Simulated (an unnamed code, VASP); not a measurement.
## GeB4P: VASP beside the unnamed code

File INCAR:

```
PREC = Accurate
ENCUT = 600
EDIFF = 1E-6
ISMEAR = 0
SIGMA = 0.1
LREAL = False
LASPH = True
NELM = 80
ALGO = Normal
ISIF = 3
LWAVE = False
LCHARG = False
GGA = PE
IBRION = 2
NSW = 90
EDIFFG = -0.04
```

Contents of KPOINTS:

```
regular mesh
0
Gamma
  4 4 4
```

File POSCAR:

```
GeB4P
1.0
    0.0000000000      3.3556299400      3.3556299400
    3.3556299400      0.0000000000      3.3556299400
    3.3556299400      3.3556299400      0.0000000000
Ge B P
1 4 1
Direct
    0.0000000000      0.0000000000      0.0000000000
    0.8746958400      0.3751013900      0.3751013900
    0.3751013900      0.3751013900      0.3751013900
    0.3751013900      0.8746958400      0.3751013900
    0.3751013900      0.3751013900      0.8746958400
    0.7500000000      0.7500000000      0.7500000000
```

Input for the unnamed code:

```yaml
crystal:
  lattice:
    - [0.0, 3.35562994, 3.35562994]
    - [3.35562994, 0.0, 3.35562994]
    - [3.35562994, 3.35562994, 0.0]
  atoms:
    - { symbol: Ge, position: [0.0, 0.0, 0.0] }
    - { symbol: B, position: [0.87469584, 0.37510139, 0.37510139] }
    - { symbol: B, position: [0.37510139, 0.37510139, 0.37510139] }
    - { symbol: B, position: [0.37510139, 0.87469584, 0.37510139] }
    - { symbol: B, position: [0.37510139, 0.37510139, 0.87469584] }
    - { symbol: P, position: [0.75, 0.75, 0.75] }
basis:
  ecutwfc: 420
kpoints:
  mp_grid: { grid: [4, 4, 4] }
hamiltonian:
  xc: pbe
scf:
  occupations: { method: gaussian, width: 0.1 }
  lower_state_search: "off"
output:
  forces: true
  stress: true
  eigenvalues: true
relax:
  adjacent_minimum: "off"
  f_tol: 0.04
  max_steps: 70
  cell: { stress_tol: 0.4 }
```

Change from the starting cell: species swapped into the YErAl4 type (F-43m, No. 216).

Alike in both runs: task relaxation of cell and atoms; functional PBE; k mesh 4 × 4 × 4; occupations gaussian, width 0.1 eV; no spin polarisation.

```csv
,VASP,unnamed code
version,VASP 6.6.1,unnamed code
potentials or method,"VASP PAW PBE potentials, release 64 (Ge_d, B, P), cutoff 600 eV","scalar-relativistic, plane waves, PAW"
valence electrons in the cell,31,31
```

```tsv
	VASP	unnamed code	unnamed code less VASP
gap on the k mesh at the Fermi level, each at its own relaxed structure (eV)	none	none	-
relaxed volume (Å³/atom)	10.49	10.50	+0.017
relaxed cell length with the largest relative difference (Å)	4.464	4.467	+0.0024
```

A gap of «none» marks a metal or a gap that the smearing closes.

The k mesh is coarse, so the values compare programs but aren't converged. Noted on VASP's run: the volume moved by over 15 %; too few bands were computed for a metal, which may touch its energy and stress.

Cost of the runs:

- unnamed code: 28 s of wall time on 1 thread of an Arm Neoverse V1, started by `dft run input.yaml --threads 1 --pin off --max-ram 2560MiB --backend cpu --events-out ev --progress --plain --runs-dir out`.

Each time is that of a single run on a shared host, so it is rough. The unnamed code's time covers its whole relaxation, of 13 steps. The unnamed code was a development build. These times show the scale of the cost.

Follow-up:

The output of the VASP run above holds a warning:

```
Your highest band is occupied at some k-points! Unless you are
performing a calculation for an insulator or semiconductor, without
unoccupied bands, you have included TOO FEW BANDS!! Please increase
the parameter NBANDS in file INCAR to ensure that the highest band
is unoccupied at all k-points. It is always recommended to include
a few unoccupied bands to accelerate the convergence of
molecular-dynamics runs (even for insulators or semiconductors),
since the presence of unoccupied bands improves wavefunction
prediction and helps to suppress 'band-crossings'.
```

With 19 bands the highest one wasn't always empty. A run without an empty band can't tell whether further states should be occupied, and if they should, its results are off.

The run was repeated with this line in the INCAR, and nothing else changed:

```
NBANDS = 27
```

The warning no longer appears.

|  | first run | second run |
| --- | --- | --- |
| energy per atom, σ → 0 (eV) | -4.5275 | -4.5337 |
| relaxed volume per atom (Å³) | 10.49 | 10.44 |
| relaxed length of the first cell vector (Å) | 4.464 | 4.458 |

With the change the energy per atom falls by 0.0062 eV. As far as this setting goes, the second run's values are the better ones. But the second run ends far from its input cell, whose plane waves it kept, so it should be relaxed again from there. The other settings and the input cell are as before, and weren't tested.

Both runs used VASP 6.6.1, the later one in a build with local bug fixes that don't change this comparison.
